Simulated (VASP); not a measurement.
# Pr3Sn (Pm-3m) in VASP: relaxation of cell and atoms with PBEsol

Aim: the relaxation of cell and atoms of Pr3Sn with PBEsol.

Program: VASP 6.6.1. These are calculated values, not measurements. Logs are shortened: lines on timing, memory, paths and dates and some standing lists are left out, and cuts for length are marked.

## Step 1: The cell of the first run

The structure is cubic, space group Pm-3m (No. 221). Conventional cell: a = 4.940 Å, b = 4.940 Å, c = 4.940 Å, α = 90.00°, β = 90.00°, γ = 90.00°. Within 4.6 Å of Pr (site symmetry 4/mmm) lie 8 Pr at 3.49 Å and 4 Sn at 3.49 Å. Within 4.6 Å of Sn (site symmetry m-3m) lie 12 Pr at 3.49 Å.

## Step 2: Relaxation of cell and atoms, PBEsol, collinear spin, ferromagnetic start

INCAR

```
SYSTEM = Pr3Sn
  PREC = Accurate
  ENCUT = 600
  EDIFF = 1E-6
  ISMEAR = -1
  SIGMA = 0.05
  LREAL = .False.
  LASPH = .True.
  NELM = 150
  ALGO = Normal
  ISIF = 3
  LWAVE = .False.
  LCHARG = .False.
  ISPIN = 2
  MAGMOM = 2 2 2 0
  LORBIT = 11
  LMAXMIX = 6
  GGA = PS
  IBRION = 2
  NSW = 100
  EDIFFG = -0.005
```

KPOINTS

```
Automatic mesh
0
Gamma
  7 7 7
  0 0 0
```

POSCAR

```
Pr3Sn
1.0
    4.9395925132      0.0000000000      0.0000000000
    0.0000000000      4.9395925132      0.0000000000
    0.0000000000      0.0000000000      4.9395925132
Pr Sn
3 1
Direct
    0.0000000000      0.5000000000      0.5000000000
    0.5000000000      0.0000000000      0.5000000000
    0.5000000000      0.5000000000      0.0000000000
    0.0000000000      0.0000000000      0.0000000000
```

Potentials or basis: VASP PAW PBE potentials, release 64 (Pr, Sn_d).

Run with:

```
> cat potpaw_PBE.64/Pr/POTCAR potpaw_PBE.64/Sn_d/POTCAR > POTCAR
> mpirun -np 1 vasp_std > vasp.out
```

OUTCAR:

```text
SYSTEM = Pr3Sn
   PREC = Accurate
   ENCUT = 600
   EDIFF = 1E-6
   ISMEAR = -1
   LREAL = .False.
   LASPH = .True.
   NELM = 150
   ISIF = 3
   ISPIN = 2
   LORBIT = 11
   GGA = PS
   IBRION = 2
   NSW = 100
   EDIFFG = -0.005

 ion  position               nearest neighbor table
   1  0.000  0.500  0.500-   2 3.49   3 3.49   4 3.49   3 3.49   4 3.49   2 3.49   4 3.49   4 3.49
                             2 3.49   3 3.49   3 3.49   2 3.49
   2  0.500  0.000  0.500-   1 3.49   3 3.49   4 3.49   3 3.49   4 3.49   1 3.49   3 3.49   3 3.49
                             1 3.49   4 3.49   4 3.49   1 3.49
   3  0.500  0.500  0.000-   1 3.49   2 3.49   4 3.49   1 3.49   2 3.49   2 3.49   4 3.49   2 3.49
                             1 3.49   4 3.49   1 3.49   4 3.49
   4  0.000  0.000  0.000-   1 3.49   2 3.49   3 3.49   1 3.49   2 3.49   1 3.49   3 3.49   1 3.49
                             2 3.49   3 3.49   2 3.49   3 3.49

  LATTYP: Found a simple cubic cell.
 ALAT       =     4.9395925132

  Lattice vectors:

 A1 = (   4.9395925132,   0.0000000000,   0.0000000000)
 A2 = (   0.0000000000,   4.9395925132,   0.0000000000)
 A3 = (   0.0000000000,   0.0000000000,   4.9395925132)

Analysis of symmetry for initial positions (statically):
=====================================================================
 Subroutine PRICEL returns:
 Original cell was already a primitive cell.

 Routine SETGRP: Setting up the symmetry group for a
 simple cubic supercell.

 Subroutine GETGRP returns: Found 48 space group operations
 (whereof 48 operations were pure point group operations)
 out of a pool of 48 trial point group operations.

The static configuration has the point symmetry O_h .

Analysis of symmetry for dynamics (positions and initial velocities):
=====================================================================
 Subroutine PRICEL returns:
 Original cell was already a primitive cell.

 Routine SETGRP: Setting up the symmetry group for a
 simple cubic supercell.

 Subroutine GETGRP returns: Found 48 space group operations
 (whereof 48 operations were pure point group operations)
 out of a pool of 48 trial point group operations.

The dynamic configuration has the point symmetry O_h .

Analysis of structural, dynamic, and magnetic symmetry:
=====================================================================
 Subroutine PRICEL returns:
 Original cell was already a primitive cell.

 Routine SETGRP: Setting up the symmetry group for a
 simple cubic supercell.

 Subroutine GETGRP returns: Found 48 space group operations
 (whereof 48 operations were pure point group operations)
[... 136 lines left out ...]
 maximum number of plane-waves:      4044
 NGX is ok and might be reduce to    40
   NGX = 19   NGY = 19   NGZ = 19

--------------------------------------- Ionic step        1  -------------------------------------------

 number of electron      52.9999990 magnetization       8.7425052

 Free energy of the ion-electron system (eV)
  ---------------------------------------------------
  ext. energy  EPLUGINS =         0.00000000
  ---------------------------------------------------
  free energy    TOTEN  =       -24.18994084 eV

  energy without entropy =      -23.96028184  energy(sigma->0) =      -24.07511134

------------------------ aborting loop EDIFF was not reached (unconverged)  ----------------------------

  FORCE on cell =-STRESS in cart. coord.  units (eV):
  Direction    XX          YY          ZZ          XY          YZ          ZX
  --------------------------------------------------------------------------------------
  -------------------------------------------------------------------------------------
  Total       -3.9826172     -3.9826172     -3.9826172     -0.0000000      0.0000000     -0.0000000
  in kB      -52.9426621    -52.9426621    -52.9426621     -0.0000000      0.0000000     -0.0000000
  external PRESSURE =     -52.9426621 kB  Pullay stress =       0.0000000 kB
[... 95 lines left out ...]
  FREE ENERGIE OF THE ION-ELECTRON SYSTEM (eV)
  ---------------------------------------------------
  free  energy   TOTEN  =       -24.5156023703 eV

  energy  without entropy=      -24.3162863224  energy(sigma->0) =      -24.41594435

[... ionic steps 4 to 26 ...]

--------------------------------------- Ionic step       27  -------------------------------------------

 number of electron      52.9999995 magnetization       7.7492910

------------------------ aborting loop because EDIFF is reached ----------------------------------------
[... 71 lines left out ...]
--------------------------------------- Ionic step       29  -------------------------------------------

 number of electron      52.9999995 magnetization       7.7480519

 Free energy of the ion-electron system (eV)
  ---------------------------------------------------
  ext. energy  EPLUGINS =         0.00000000
  ---------------------------------------------------
  free energy    TOTEN  =       -24.51575610 eV

  energy without entropy =      -24.31795598  energy(sigma->0) =      -24.41685604

 E-fermi :   8.3769     XC(G=0): -11.2854

 val. band max:        8.3766572325   @ k =   0.4286   0.4286   0.1429
 cond. band min:       8.3777183246   @ k =   0.2857   0.2857   0.1429
 fundamental gap:      0.0010610920
 Fermi energy:         8.3769006574

 spin component 1

 k-point     1 :       0.0000    0.0000    0.0000
  band No.  band energies     occupation
      1     -27.7254      1.00000
      2     -27.2330      1.00000
      3     -27.2330      1.00000
      4     -12.1142      1.00000
      5     -12.1142      1.00000
      6     -12.1142      1.00000
[... 729 lines left out ...]
     33       8.5181      0.05600
     34       8.6491      0.00430
 Fermi energy:         8.3769006574

 spin component 2

 k-point     1 :       0.0000    0.0000    0.0000
  band No.  band energies     occupation
      1     -26.6551      1.00000
      2     -26.1466      1.00000
      3     -26.1466      1.00000
      4     -12.1248      1.00000
      5     -12.1248      1.00000
      6     -12.1248      1.00000
[... 760 lines left out ...]
  FREE ENERGIE OF THE ION-ELECTRON SYSTEM (eV)
  ---------------------------------------------------
  free  energy   TOTEN  =       -24.5157561005 eV

  energy  without entropy=      -24.3179559758  energy(sigma->0) =      -24.41685604

 reached required accuracy - stopping structural energy minimisation

 total charge

# of ion       s       p       d       f       tot
--------------------------------------------------
    1        1.975   5.250   0.734   2.115  10.075
    2        1.975   5.250   0.734   2.115  10.075
    3        1.975   5.250   0.734   2.115  10.075
    4        1.138   1.361   9.964   0.000  12.463
--------------------------------------------------
tot          7.064  17.112  12.167   6.346  42.689

 magnetization (x)

# of ion       s       p       d       f       tot
--------------------------------------------------
    1       -0.001  -0.024   0.173   1.974   2.123
    2       -0.001  -0.024   0.173   1.974   2.123
    3       -0.001  -0.024   0.173   1.974   2.123
    4       -0.014  -0.060   0.016   0.000  -0.058
--------------------------------------------------
tot         -0.017  -0.131   0.537   5.923   6.311
```

OSZICAR:

```text
N       E                     dE             d eps       ncg     rms          rms(c)
DAV:   1     0.752116275983E+03    0.75212E+03   -0.20839E+04  2832   0.340E+03
DAV:   2     0.175380965523E+03   -0.57674E+03   -0.56368E+03  3696   0.672E+02
DAV:   3     0.933481565595E+01   -0.16605E+03   -0.16181E+03  4912   0.408E+02
[... 448 lines left out ...]
DAV:   1    -0.245157927155E+02   -0.35054E-04   -0.33509E-04  4548   0.232E-01    0.926E-02
DAV:   2    -0.245159318872E+02   -0.13917E-03   -0.18084E-03  4646   0.432E-01    0.251E-01
DAV:   3    -0.245157510227E+02    0.18086E-03   -0.74272E-04  5154   0.318E-01    0.438E-02
DAV:   4    -0.245157546265E+02   -0.36038E-05   -0.11539E-04  4604   0.771E-02    0.166E-02
DAV:   5    -0.245157561411E+02   -0.15147E-05   -0.15901E-05  3326   0.298E-02    0.834E-03
DAV:   6    -0.245157561005E+02    0.40584E-07   -0.25251E-06  2650   0.187E-02
  29 F= -.24515756E+02 E0= -.24416856E+02  d E =-.605347E-04  mag=     7.7487
```

CONTCAR:

```text
Pr3Sn
   1.00000000000000
     4.6888296470649120   -0.0000000000000001   -0.0000000000000001
    -0.0000000000000001    4.6888296470649120   -0.0000000000000002
     0.0000000000000002    0.0000000000000001    4.6888296470649120
  Pr              Sn
     3     1
Direct
     0.0000000000000000    0.5000000000000000    0.5000000000000000
     0.5000000000000000    0.0000000000000000    0.5000000000000000
     0.5000000000000000    0.5000000000000000    0.0000000000000000
     0.0000000000000000    0.0000000000000000    0.0000000000000000

  0.00000000E+00  0.00000000E+00  0.00000000E+00
  0.00000000E+00  0.00000000E+00  0.00000000E+00
  0.00000000E+00  0.00000000E+00  0.00000000E+00
  0.00000000E+00  0.00000000E+00  0.00000000E+00
```

It took 1.6 h on 1 thread of Intel Xeon Platinum 8259CL at 2.50GHz (Skylake/Cascade Lake), shared host; peak memory 0.42 GiB.

Results:

```
Free energy                                           : -24.5158 eV
Relaxed volume                                        : 25.77 Å³/atom
Relaxed cell                                          : a = 4.689 Å, b = 4.689 Å, c = 4.689 Å, α = 90.00°, β = 90.00°, γ = 90.00°
Space group after relaxing (to 0.1 Å)                 : Pm-3m (No. 221)
Energy gained by relaxing                             : 81.5 meV/atom
Ionic steps                                           : 29
Pressure after relaxing                               : 0.0 GPa
Net moment                                            : 7.75 μB per cell
Site moments                                          : Pr +2.12; Sn -0.06 μB
Valence electrons inside the program's atomic spheres : Pr 10.07; Sn 12.46
```

The path:
| step | energy change (eV) | largest force (eV/Å) | pressure (GPa) | volume (Å³) |
| --- | --- | --- | --- | --- |
| 1 | 0.0000 | 0.0000 | -5.29 | 120.52 |
| 2 | -0.3249 | 0.0000 | -0.24 | 103.98 |
| 3 | -0.3257 | 0.0000 | -0.05 | 103.50 |
| 4 | -0.3257 | 0.0000 | -0.16 | 103.50 |
| 5 | -0.3257 | 0.0000 | -0.15 | 103.49 |
| 6 | -0.3257 | 0.0000 | -0.14 | 103.49 |
| 7 | -0.3257 | 0.0000 | -0.13 | 103.49 |
| 8 | -0.3257 | 0.0000 | -0.13 | 103.49 |
| 9 | -0.3257 | 0.0000 | -0.13 | 103.49 |
| 10 | -0.3257 | 0.0000 | -0.13 | 103.49 |
| 11 | -0.3257 | 0.0000 | -0.13 | 103.49 |
| 12 | -0.3257 | 0.0000 | -0.12 | 103.49 |
| 13 | -0.3257 | 0.0000 | -0.05 | 103.49 |
| 14 | -0.3257 | 0.0000 | -0.13 | 103.49 |
| 15 | -0.3257 | 0.0000 | -0.11 | 103.49 |
| 16 | -0.3257 | 0.0000 | -0.18 | 103.48 |
| 17 | -0.3257 | 0.0000 | -0.15 | 103.47 |
| 18 | -0.3257 | 0.0000 | -0.10 | 103.45 |
| 19 | -0.3258 | 0.0000 | -0.17 | 103.40 |
| 20 | -0.3258 | 0.0000 | -0.22 | 103.30 |
| 21 | -0.3258 | 0.0000 | -0.18 | 103.11 |
| 22 | -0.3255 | 0.0000 | 0.25 | 102.73 |
| 23 | -0.3258 | 0.0000 | 0.14 | 102.95 |
| 24 | -0.3258 | 0.0000 | 0.21 | 103.05 |
| 25 | -0.3258 | 0.0000 | -0.08 | 103.32 |
| 26 | -0.3258 | 0.0000 | -0.19 | 103.25 |
| 27 | -0.3258 | 0.0000 | -0.16 | 103.15 |
| 28 | -0.3258 | 0.0000 | -0.04 | 103.10 |
| 29 | -0.3258 | 0.0000 | 0.00 | 103.08 |

Final structure:
```xyz
4
Lattice="4.6888 0.0000 0.0000 0.0000 4.6888 0.0000 0.0000 0.0000 4.6888" Properties=species:S:1:pos:R:3 pbc="T T T"
Pr    0.0000    2.3444    2.3444
Pr    2.3444    0.0000    2.3444
Pr    2.3444    2.3444    0.0000
Sn    0.0000    0.0000    0.0000
```

Caveat: the magnetic or orbital state may not be the lowest; the highest band isn't always empty, so the run may have too few bands; the PAW data sets were made with another functional, which shifts forces and pressure a little; spin-orbit coupling is left out, which moves the levels of the heavy elements; semilocal functionals describe open f shells poorly, which spoils levels, moments and volumes.

A second look at the settings:

The output of the VASP run above holds a warning:

```
Your highest band is occupied at some k-points! Unless you are
performing a calculation for an insulator or semiconductor, without
unoccupied bands, you have included TOO FEW BANDS!! Please increase
the parameter NBANDS in file INCAR to ensure that the highest band
is unoccupied at all k-points. It is always recommended to include
a few unoccupied bands to accelerate the convergence of
molecular-dynamics runs (even for insulators or semiconductors),
since the presence of unoccupied bands improves wavefunction
prediction and helps to suppress 'band-crossings'.
```

With 34 bands the highest one wasn't always empty. A run without an empty band can't tell whether further states should be occupied, and if they should, its results are off.

The run was repeated with this line in the INCAR, all else as before:

```
NBANDS = 48
```

The warning no longer appears.

|  | first run | second run |
| --- | --- | --- |
| energy per atom, σ → 0 (eV) | -6.1042 | -6.1031 |
| relaxed volume per atom (Å³) | 25.77 | 25.88 |
| relaxed length of the first cell vector (Å) | 4.689 | 4.695 |
| size of the cell's net moment (μB) | 7.75 | 7.78 |

Here the values hardly move, which could only be known by checking.

Both runs used VASP 6.6.1, the later one in a build with local bug fixes. The second took 21 min on one core of an Intel Xeon 6975P-C, on a shared host.
